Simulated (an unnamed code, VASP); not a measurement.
## One calculation of MgO2, two programs

INCAR

```
SYSTEM = MgO2
ALGO = Normal
EDIFF = 1E-6
ENCUT = 600
GGA_COMPAT = .FALSE.
ISIF = 2
ISMEAR = 0
LASPH = .TRUE.
LCHARG = .TRUE.
LELF = .TRUE.
LREAL = .FALSE.
LVHAR = .TRUE.
LWAVE = .FALSE.
NBANDS = 18
NELM = 120
PREC = Accurate
SIGMA = 0.1
```

Contents of KPOINTS:

```
k-points
0
G
  6 6 6
  0 0 0
```

Contents of POSCAR:

```
MgO2
1.0
    1.6047610160      0.9265092046      3.4939788749
   -1.6047610160      0.9265092046      3.4939788749
    0.0000000000     -1.8530184092      3.4939788749
Mg O
1 2
Direct
    0.0000000000      0.0000000000      0.0000000000
    0.4287860000      0.4287860000      0.4287860000
    0.5712140000      0.5712140000      0.5712140000
```

Input for the unnamed code:

```yaml
crystal:
  lattice:
    - [1.604761016, 0.9265092046, 3.4939788749]
    - [-1.604761016, 0.9265092046, 3.4939788749]
    - [0.0, -1.8530184092, 3.4939788749]
  atoms:
    - { symbol: Mg, position: [0.0, 0.0, 0.0] }
    - { symbol: O, position: [0.428786, 0.428786, 0.428786] }
    - { symbol: O, position: [0.571214, 0.571214, 0.571214] }
basis:
  ecutwfc: 420
kpoints:
  mp_grid: { grid: [6, 6, 6] }
hamiltonian:
  xc: lda
scf:
  occupations: { method: gaussian, width: 0.1 }
output:
  forces: true
  stress: true
  eigenvalues: true
```

Alike in both runs: task single point; functional LDA; k mesh 6 × 6 × 6; occupations gaussian, width 0.1 eV; no spin polarisation.

|  | VASP | unnamed code |
| --- | --- | --- |
| version | VASP 6.6.1 | unnamed code |
| potentials or method | VASP PAW LDA potentials, release 64 (Mg_sv, O), cutoff 600 eV | scalar-relativistic, plane waves, PAW |
| valence electrons in the cell | 22 | 22 |

The unnamed code gave:

* gap on the k mesh at the Fermi level (eV): 2.19
* least direct gap on the mesh (eV): 2.19
* rms of the force components (eV/Å): 0.212

**Question.** What did VASP give for the same quantities?

**Answer.** gap on the k mesh at the Fermi level (eV): 2.16; least direct gap on the mesh (eV): 2.16; rms of the force components (eV/Å): 0.125.

LDA's correlation is that of Perdew and Zunger in VASP and of Perdew and Wang (1992) in the unnamed code. Atom by atom the forces differ by 0.088 eV/Å (rms over components).

Noted on VASP's run: the cutoff is short for stress, so the pressure is rough.

A closer look at the VASP input:

There is a fault in the input of the VASP run above. ENCUT = 600 eV leaves little margin over the default cutoff (ENMAX) of the Mg_sv potential. An incomplete basis shows most in the stress, where it acts as a false pressure (Pulay stress), and so also in a relaxed cell. The usual choice for stresses is about 1.3 times the largest ENMAX.

The run was repeated with this line in the INCAR, all else as before:

```
ENCUT = 650
```

|  | first run | second run |
| --- | --- | --- |
| pressure (GPa) | -9.70 | -9.95 |
| gap on the k mesh (eV) | 2.16 | 2.16 |
| largest force on an atom (eV/Å) | 0.264 | 0.273 |

With the change the pressure falls by 0.25 GPa. As far as this setting goes, the second run's values are the better ones. The other settings and the input cell are as before, and weren't tested.

Both runs used VASP 6.6.1, the later one in a build with local bug fixes that don't change this comparison.

The programs were launched with these commands:

- VASP: `mpirun -np 1 vasp_std > vasp.out`
- unnamed code: `dft run input.yaml --threads 1 --pin off --max-ram 2560MiB --backend cpu --events-out ev --progress --plain --runs-dir out`
